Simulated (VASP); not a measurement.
# HoBi: structure and properties in VASP, part 4 of 11

Aim: relax HoBi with LDA + U, compute its properties on that cell and hold them against experiment. A warning ahead: between some runs the electronic state changes, as is said there, so values from before and after such a change belong to different solutions. The start is a cell from a database of measured crystal structures.

VASP 6.6.1, plane waves and PAW; the level of theory is named at each step.

Still holding for the runs below: DFT+U on an f shell has many metastable occupations, and no search among them was made; in a cell of high symmetry a shell can also be held partly filled, which no real ion shows.

So far, moment of the cell, from the last line of the log (μB): step 2 (magnetic start: ferromagnetic) 3.69.

## (6) First try

This step: LDA, DFT+U (Ho f 5 eV), spin-polarised from a ferromagnetic start; plane waves and PAW (Ho, Bi_d) (VASP 6.6.1).

System of this step: HoBi. It takes space group Fm-3m (No. 225, cubic). Conventional cell: a = 6.228 Å, b = 6.228 Å, c = 6.228 Å, α = 90.00°, β = 90.00°, γ = 90.00°. Nearest to Ho lie 6 Bi at 3.11 Å. Bi has 6 Ho at 3.11 Å nearest. Farther neighbours are not listed.

This run is made with a changed input; what comes of it follows.

Input file INCAR:

```
SYSTEM = HoBi
PREC = Accurate
ENCUT = 450
EDIFF = 1E-06
NELM = 57
ISMEAR = 1
SIGMA = 5
LREAL = .FALSE.
ALGO = Normal
GGA = CA
NBANDS = 28
ISPIN = 2
MAGMOM = 3.66 -0.02
LDAU = .TRUE.
LDAUTYPE = 2
LDAUL = 3 -1
LDAUU = 5 0
LDAUJ = 0 0
LDAUPRINT = 1
LASPH = .TRUE.
LMAXMIX = 6
AMIX = 0.2
BMIX = 1E-04
AMIX_MAG = 0.8
BMIX_MAG = 1E-04
LORBIT = 11
LWAVE = .FALSE.
LCHARG = .FALSE.
KPAR = 4
IBRION = 2
NSW = 30
ISIF = 3
EDIFFG = -0.01
```

Input file POSCAR:

```
HoBi
1.0
    0.0000000000      3.1140000000      3.1140000000
    3.1140000000      0.0000000000      3.1140000000
    3.1140000000      3.1140000000      0.0000000000
Ho Bi
1 1
Direct
    0.0000000000      0.0000000000      0.0000000000
    0.5000000000      0.5000000000      0.5000000000
```

Input file KPOINTS:

```
Automatic mesh
0
Gamma
5 5 5
0 0 0
```

PAW data sets: Ho and Bi_d (PBE family, release 64).

The run is started by

```sh
> mpirun -np 4 vasp_std
```

Output:

```text
[banner, memory and clock lines left out]
running    4 mpi-ranks, on    1 nodes
 distrk:  each k-point on    1 cores,    4 groups
 distr:  one band on    1 cores,    1 groups

 POSCAR found type information on POSCAR HoBi
 POSCAR found :  2 types and       2 ions
 [... a notice as in an earlier step ...]

 LDA part: xc-table for (Slater(with rela. corr.)+CA(PZ))
 , standard interpolation
 POSCAR, INCAR and KPOINTS ok, starting setup
 FFT: planning ... GRIDC
 FFT: planning ... GRID_SOFT
 FFT: planning ... GRID
 WAVECAR not read
 entering main loop
       N       E                     dE             d eps       ncg     rms          rms(c)
DAV:   1     0.280560037370E+03    0.28056E+03   -0.13791E+04  1536   0.577E+03
DAV:   2     0.326757652550E+02   -0.24788E+03   -0.23094E+03  1428   0.653E+02
DAV:   3    -0.597909756635E+01   -0.38655E+02   -0.37734E+02  1404   0.157E+02
DAV:   4    -0.987007988688E+01   -0.38910E+01   -0.38690E+01  2040   0.453E+01
DAV:   5    -0.104067859415E+02   -0.53671E+00   -0.53765E+00  2048   0.142E+01    0.214E+01
DAV:   6    -0.109096146495E+02   -0.50283E+00   -0.64228E-01  1840   0.145E+01    0.170E+01
DAV:   7    -0.114790418366E+02   -0.56943E+00   -0.51810E-01  1840   0.195E+01    0.170E+01
DAV:   8    -0.112963898456E+02    0.18265E+00   -0.41040E-01  1480   0.210E+01    0.100E+01
DAV:   9    -0.111348790724E+02    0.16151E+00   -0.36470E-01  1848   0.116E+01    0.104E+01
DAV:  10    -0.111664930353E+02   -0.31614E-01   -0.67697E-02  1800   0.220E+00    0.120E+01
DAV:  11    -0.111563186567E+02    0.10174E-01   -0.82519E-03  2148   0.129E+00    0.154E+01
DAV:  12    -0.112487941966E+02   -0.92476E-01   -0.28682E-02  1616   0.321E+00    0.857E+00
DAV:  13    -0.112765240502E+02   -0.27730E-01   -0.31588E-02  1960   0.281E+00    0.900E-01
DAV:  14    -0.112786595862E+02   -0.21355E-02   -0.34685E-03  1980   0.952E-01    0.174E+00
DAV:  15    -0.112785514533E+02    0.10813E-03   -0.65040E-04  2060   0.428E-01    0.161E+00
DAV:  16    -0.112786775105E+02   -0.12606E-03   -0.16550E-04  2016   0.172E-01    0.997E-01
DAV:  17    -0.112786214951E+02    0.56015E-04    0.10473E-05  1888   0.785E-02    0.673E-01
DAV:  18    -0.112786617515E+02   -0.40256E-04    0.15707E-05  1244   0.538E-02    0.484E-01
DAV:  19    -0.112787136237E+02   -0.51872E-04    0.12823E-06  1268   0.955E-02    0.203E-01
DAV:  20    -0.112787224864E+02   -0.88627E-05    0.34924E-06  1472   0.618E-02    0.342E-02
DAV:  21    -0.112787197674E+02    0.27190E-05    0.64434E-06  1056   0.282E-02    0.948E-02
DAV:  22    -0.112787211089E+02   -0.13415E-05    0.62657E-06   664   0.316E-02    0.308E-02
DAV:  23    -0.112787205114E+02    0.59751E-06    0.69368E-06   780   0.144E-02
|                                                                             |
|               ----> ADVICE to this user running VASP <----                  |
|                                                                             |
|     Your highest band is occupied at some k-points! Unless you are          |
|     performing a calculation for an insulator or semiconductor, without     |
|     unoccupied bands, you have included TOO FEW BANDS!! Please increase     |
|     the parameter NBANDS in file INCAR to ensure that the highest band      |
|     is unoccupied at all k-points. It is always recommended to include      |
|     a few unoccupied bands to accelerate the convergence of                 |
|     molecular-dynamics runs (even for insulators or semiconductors),        |
|     since the presence of unoccupied bands improves wavefunction            |
|     prediction and helps to suppress 'band-crossings'.                      |
|                                                                             |

   1 F= -.11278721E+02 E0= -.10005824E+02  d E =-.112787E+02  mag=     4.1719
 curvature:   0.00 expect dE= 0.000E+00 dE for cont linesearch  0.000E+00
 trial: gam= 0.00000 g(F)=  0.404E-58 g(S)=  0.280E-01 ort = 0.000E+00 (trialstep = 0.100E+01)
 search vector abs. value=  0.280E-01
 bond charge predicted
       N       E                     dE             d eps       ncg     rms          rms(c)
DAV:   1    -0.163471717956E+02   -0.50685E+01   -0.27413E+01  1640   0.806E+01    0.665E+01
DAV:   2    -0.255151462651E+02   -0.91680E+01   -0.10792E+02  1524   0.155E+02    0.516E+01
DAV:   3    -0.132985185682E+02    0.12217E+02   -0.59412E+01  1320   0.178E+02    0.704E+01
DAV:   4    -0.144828256959E+02   -0.11843E+01   -0.29731E+00  1688   0.121E+01    0.665E+01
DAV:   5    -0.125015338273E+02    0.19813E+01   -0.10499E+00  1872   0.185E+01    0.297E+01
DAV:   6    -0.113507087401E+02    0.11508E+01   -0.10528E+00  1784   0.227E+01    0.167E+01
DAV:   7    -0.113799338616E+02   -0.29225E-01   -0.19284E-01  2048   0.755E+00    0.197E+01
DAV:   8    -0.113330560720E+02    0.46878E-01   -0.83164E-02  2052   0.485E+00    0.244E+01
DAV:   9    -0.110182069323E+02    0.31485E+00   -0.44352E-01  1824   0.178E+01    0.745E+01
DAV:  10    -0.109400997273E+02    0.78107E-01   -0.78400E-02  1856   0.229E+00    0.946E+01
DAV:  11    -0.110892986322E+02   -0.14920E+00   -0.47410E-02  1872   0.412E+00    0.459E+01
DAV:  12    -0.112098062209E+02   -0.12051E+00   -0.26781E-02  1912   0.285E+00    0.245E+01
DAV:  13    -0.112447174968E+02   -0.34911E-01   -0.79107E-03  2076   0.141E+00    0.249E+01
DAV:  14    -0.112797302789E+02   -0.35013E-01   -0.16904E-02  1980   0.214E+00    0.779E+00
DAV:  15    -0.112859134905E+02   -0.61832E-02   -0.67654E-03  2180   0.643E-01    0.276E+00
DAV:  16    -0.112868532182E+02   -0.93973E-03   -0.10039E-03  1968   0.166E-01    0.279E+00
DAV:  17    -0.112889367855E+02   -0.20836E-02   -0.30679E-03  2036   0.374E-01    0.580E+00
DAV:  18    -0.112908772992E+02   -0.19405E-02   -0.34536E-03  2164   0.580E-01    0.183E+00
DAV:  19    -0.112909951265E+02   -0.11783E-03   -0.29615E-04  1692   0.122E-01    0.234E+00
DAV:  20    -0.112909235476E+02    0.71579E-04   -0.10813E-04  2084   0.797E-02    0.240E+00
DAV:  21    -0.112909712577E+02   -0.47710E-04   -0.96993E-05  1796   0.198E-01    0.668E-01
DAV:  22    -0.112909783208E+02   -0.70631E-05   -0.42390E-05  2032   0.931E-02    0.691E-02
DAV:  23    -0.112909770431E+02    0.12777E-05   -0.32584E-06  1456   0.155E-02    0.443E-02
DAV:  24    -0.112909779901E+02   -0.94699E-06    0.39405E-07   912   0.251E-02
|                                                                             |
|               ----> ADVICE to this user running VASP <----                  |
|                                                                             |
|     Your highest band is occupied at some k-points! Unless you are          |
|     performing a calculation for an insulator or semiconductor, without     |
|     unoccupied bands, you have included TOO FEW BANDS!! Please increase     |
|     the parameter NBANDS in file INCAR to ensure that the highest band      |
|     is unoccupied at all k-points. It is always recommended to include      |
|     a few unoccupied bands to accelerate the convergence of                 |
|     molecular-dynamics runs (even for insulators or semiconductors),        |
|     since the presence of unoccupied bands improves wavefunction            |
|     prediction and helps to suppress 'band-crossings'.                      |
|                                                                             |

   2 F= -.11290978E+02 E0= -.99522370E+01  d E =-.122575E-01  mag=     4.1743
[...]
|     Your highest band is occupied at some k-points! Unless you are          |
[...]
3 F= -.11291067E+02 E0= -.99602189E+01  d E =-.123461E-01  mag=     4.1735
[...]
|     Your highest band is occupied at some k-points! Unless you are          |
[...]
4 F= -.11291079E+02 E0= -.99571461E+01  d E =-.123582E-01  mag=     4.1734
 curvature:  -0.26 expect dE=-0.826E-05 dE for cont linesearch -0.826E-05
 ZBRENT: interpolating
 opt :   0.9062  next Energy=   -11.291085 (dE=-0.124E-01)
 bond charge predicted
       N       E                     dE             d eps       ncg     rms          rms(c)
DAV:   1    -0.112928541690E+02   -0.17753E-02   -0.67903E-03  1636   0.143E+00    0.908E-01
DAV:   2    -0.112957448718E+02   -0.28907E-02   -0.14755E-02  1484   0.304E+00    0.145E+00
DAV:   3    -0.112911479030E+02    0.45970E-02   -0.61991E-03  1556   0.208E+00    0.106E-01
DAV:   4    -0.112911288249E+02    0.19078E-04   -0.30286E-04  1636   0.139E-01    0.611E-02
DAV:   5    -0.112910907901E+02    0.38035E-04   -0.42991E-05  1884   0.900E-02    0.496E-02
DAV:   6    -0.112910788762E+02    0.11914E-04   -0.23515E-05  2076   0.394E-02    0.364E-02
DAV:   7    -0.112910773531E+02    0.15231E-05   -0.38319E-06  1728   0.230E-02    0.298E-02
DAV:   8    -0.112910776205E+02   -0.26744E-06   -0.23837E-07  1164   0.133E-02
|                                                                             |
|               ----> ADVICE to this user running VASP <----                  |
|                                                                             |
|     Your highest band is occupied at some k-points! Unless you are          |
|     performing a calculation for an insulator or semiconductor, without     |
|     unoccupied bands, you have included TOO FEW BANDS!! Please increase     |
|     the parameter NBANDS in file INCAR to ensure that the highest band      |
|     is unoccupied at all k-points. It is always recommended to include      |
|     a few unoccupied bands to accelerate the convergence of                 |
|     molecular-dynamics runs (even for insulators or semiconductors),        |
|     since the presence of unoccupied bands improves wavefunction            |
|     prediction and helps to suppress 'band-crossings'.                      |
|                                                                             |

   5 F= -.11291078E+02 E0= -.99583915E+01  d E =-.123571E-01  mag=     4.1732
 curvature:  -0.19 expect dE=-0.497E-05 dE for cont linesearch -0.497E-05
 trial: gam= 0.00000 g(F)=  0.920E-59 g(S)=  0.266E-04 ort =-0.863E-03 (trialstep = 0.981E+00)
 search vector abs. value=  0.266E-04
 reached required accuracy - stopping structural energy minimisation
```

The job ended after 39 s (4 MPI ranks of Intel Xeon 6975P-C (Granite Rapids), shared host; peak memory 0.77 GiB).

Parts of OUTCAR (step 6):

```text
   k-points           NKPTS =     10   k-points in BZ     NKDIM =     10   number of bands    NBANDS=     28

   NELECT =      36.0000    total number of electrons

atom =   1  type =  1  l = 3

 onsite density matrix

spin component  1

  1.0229  0.0000 -0.0002  0.0000  0.0000 -0.0000 -0.0000
  0.0000  1.0233  0.0000 -0.0000  0.0000 -0.0000 -0.0000
 -0.0002  0.0000  1.0230  0.0000 -0.0000 -0.0000 -0.0000
  0.0000 -0.0000  0.0000  1.0227 -0.0000  0.0000 -0.0000
  0.0000  0.0000 -0.0000 -0.0000  1.0230 -0.0000  0.0002
 -0.0000 -0.0000 -0.0000  0.0000 -0.0000  1.0231  0.0000
 -0.0000 -0.0000 -0.0000 -0.0000  0.0002  0.0000  1.0229

spin component  2

  0.4501  0.0000  0.0025  0.0000  0.0000  0.0000 -0.0000
  0.0000  0.4399 -0.0000 -0.0000 -0.0000  0.0000 -0.0000
  0.0025 -0.0000  0.4488  0.0000  0.0000  0.0000  0.0000
  0.0000 -0.0000  0.0000  0.4520 -0.0000  0.0000 -0.0000
  0.0000 -0.0000  0.0000 -0.0000  0.4488 -0.0000 -0.0025
  0.0000  0.0000  0.0000  0.0000 -0.0000  0.4469 -0.0000
 -0.0000 -0.0000  0.0000 -0.0000 -0.0025 -0.0000  0.4501

 occupancies and eigenvectors

  o =  0.4399  v =  0.0000  0.0000  0.0000  0.0000  0.0000  0.0000  0.0000 -0.0000  1.0000 -0.0000 -0.0000 -0.0000 -0.0000  0.0000      0.0000  0.0000  0.0000  0.0000  0.0000  0.0000  0.0000  0.0000  0.0000  0.0000  0.0000  0.0000  0.0000  0.0000
  o =  0.4469  v =  0.0000  0.0000  0.0000  0.0000  0.0000  0.0000  0.0000 -0.0004  0.0000  0.0005  0.0000  0.7653  0.2508  0.5928      0.0000  0.0000  0.0000  0.0000  0.0000  0.0000  0.0000  0.0000  0.0000  0.0000  0.0000  0.0000  0.0000  0.0000
  o =  0.4469  v =  0.0000  0.0000  0.0000  0.0000  0.0000  0.0000  0.0000 -0.6124  0.0000  0.7906 -0.0000 -0.0005 -0.0003 -0.0004      0.0000  0.0000  0.0000  0.0000  0.0000  0.0000  0.0000  0.0000  0.0000  0.0000  0.0000  0.0000  0.0000  0.0000
  o =  0.4469  v =  0.0000  0.0000  0.0000  0.0000  0.0000  0.0000  0.0000  0.0001 -0.0000 -0.0001  0.0000  0.1983 -0.9680  0.1536      0.0000  0.0000  0.0000  0.0000  0.0000  0.0000  0.0000  0.0000  0.0000  0.0000  0.0000  0.0000  0.0000  0.0000
  o =  0.4520  v =  0.0000  0.0000  0.0000  0.0000  0.0000  0.0000  0.0000 -0.0000  0.0000 -0.0000  0.9826  0.1137  0.0000 -0.1468      0.0000  0.0000  0.0000  0.0000  0.0000  0.0000  0.0000  0.0000  0.0000  0.0000  0.0000  0.0000  0.0000  0.0000
  o =  0.4520  v =  0.0000  0.0000  0.0000  0.0000  0.0000  0.0000  0.0000  0.7906  0.0000  0.6124  0.0000  0.0000  0.0000 -0.0000      0.0000  0.0000  0.0000  0.0000  0.0000  0.0000  0.0000  0.0000  0.0000  0.0000  0.0000  0.0000  0.0000  0.0000
  o =  0.4520  v =  0.0000  0.0000  0.0000  0.0000  0.0000  0.0000  0.0000  0.0000 -0.0000  0.0000  0.1856 -0.6017  0.0000  0.7768      0.0000  0.0000  0.0000  0.0000  0.0000  0.0000  0.0000  0.0000  0.0000  0.0000  0.0000  0.0000  0.0000  0.0000
  o =  1.0227  v =  0.0000  0.0000 -0.0000  0.9097 -0.2543  0.0000  0.3283  0.0000  0.0000  0.0000  0.0000  0.0000  0.0000  0.0000      0.0000  0.0000  0.0000  0.0000  0.0000  0.0000  0.0000  0.0000  0.0000  0.0000  0.0000  0.0000  0.0000  0.0000
  o =  1.0227  v = -0.7906  0.0000 -0.6124  0.0000  0.0000 -0.0000 -0.0000  0.0000  0.0000  0.0000  0.0000  0.0000  0.0000  0.0000      0.0000  0.0000  0.0000  0.0000  0.0000  0.0000  0.0000  0.0000  0.0000  0.0000  0.0000  0.0000  0.0000  0.0000
  o =  1.0227  v =  0.0000 -0.0000  0.0000  0.4153  0.5571 -0.0000 -0.7192  0.0000  0.0000  0.0000  0.0000  0.0000  0.0000  0.0000      0.0000  0.0000  0.0000  0.0000  0.0000  0.0000  0.0000  0.0000  0.0000  0.0000  0.0000  0.0000  0.0000  0.0000
  o =  1.0231  v =  0.0000 -0.0000  0.0000  0.0000  0.0071 -1.0000  0.0055  0.0000  0.0000  0.0000  0.0000  0.0000  0.0000  0.0000      0.0000  0.0000  0.0000  0.0000  0.0000  0.0000  0.0000  0.0000  0.0000  0.0000  0.0000  0.0000  0.0000  0.0000
  o =  1.0231  v =  0.0000  0.0000  0.0000 -0.0000 -0.7905 -0.0090 -0.6123  0.0000  0.0000  0.0000  0.0000  0.0000  0.0000  0.0000      0.0000  0.0000  0.0000  0.0000  0.0000  0.0000  0.0000  0.0000  0.0000  0.0000  0.0000  0.0000  0.0000  0.0000
  o =  1.0231  v = -0.6124 -0.0000  0.7906 -0.0000 -0.0000  0.0000  0.0000  0.0000  0.0000  0.0000  0.0000  0.0000  0.0000  0.0000      0.0000  0.0000  0.0000  0.0000  0.0000  0.0000  0.0000  0.0000  0.0000  0.0000  0.0000  0.0000  0.0000  0.0000
  o =  1.0233  v =  0.0000  1.0000  0.0000  0.0000  0.0000 -0.0000 -0.0000  0.0000  0.0000  0.0000  0.0000  0.0000  0.0000  0.0000      0.0000  0.0000  0.0000  0.0000  0.0000  0.0000  0.0000  0.0000  0.0000  0.0000  0.0000  0.0000  0.0000  0.0000

 E-fermi :   4.8268

 spin component 1
 k-point     1 :       0.0000    0.0000    0.0000
  band No.  band energies     occupation
    ...
     13      -0.7235      1.03310
     14      -0.6988      1.03288
     15      -0.6714      1.03262
     16      -0.6714      1.03262
     17      -0.6714      1.03262
     18       5.2902      0.42193
     19       5.2902      0.42193
     20       5.2902      0.42193
     21       6.1744      0.28084
     22       6.1744      0.28084
    ...

 k-point     2 :       0.2000    0.0000    0.0000
  band No.  band energies     occupation
    ...
     16      -0.6777      1.03268
     17      -0.6709      1.03261
     18       2.6505      0.83249
     19       4.0034      0.63728
     20       4.0034      0.63728
     21       6.3527      0.25458
     22       6.7109      0.20481
     23       6.7109      0.20481
     24       8.8418      0.00919
     25       8.8418      0.00919
    ...

  Total       -0.0191771     -0.0191771     -0.0191771      0.0000000     -0.0000000      0.0000000
  in kB       -0.4885681     -0.4885681     -0.4885681      0.0000000     -0.0000000      0.0000000
  external PRESSURE =      -0.4885681 kB  Pullay stress =       0.0000000 kB

 POSITION                                       TOTAL-FORCE (eV/Angst)
 -----------------------------------------------------------------------------------
      0.00000      0.00000      0.00000        -0.000000      0.000000      0.000000
      3.15631      3.15631      3.15631         0.000000     -0.000000     -0.000000
 -----------------------------------------------------------------------------------
    total drift:                                0.000000      0.000000      0.000000

  FREE ENERGIE OF THE ION-ELECTRON SYSTEM (eV)
  ---------------------------------------------------
  free  energy   TOTEN  =       -11.2910776205 eV

  energy  without entropy=       -7.2930191853  energy(sigma->0) =       -9.95839148

 reached required accuracy - stopping structural energy minimisation

 magnetization (x)
# of ion       s       p       d       f       tot
--------------------------------------------------
    1        0.005  -0.029   0.068   4.022   4.067
    2       -0.000  -0.005   0.001   0.000  -0.004
--------------------------------------------------
tot          0.005  -0.034   0.070   4.022   4.063

[... 5 parts as in an earlier step ...]

[... 16 further parts left out ...]
```

Convergence was reached, but on settings outside the sound range, so the numbers are no properties of the crystal.

The fault in the input: smearing far too wide (ISMEAR = 1 and SIGMA = 5.0). Lower SIGMA until the entropy term is about 1 meV an atom.

(Continued in part 5 of 11.)

[Lines on the potential files, build, host, timing and source positions are cut from VASP's logs without a mark.]

[Logs are printed without paths, hosts, clocks, repeated set-up lines and the standing remarks that a program may print on its own settings, such as how far it seeks lower states.]

[Hosts, paths, dates, database ids (printed as entryN), source tags and the programs' standing remarks are cut or masked in the printed files.]

[In band tables of VASP the shares of atoms and orbitals are scaled to a sum of 1 inside the atoms' spheres.]
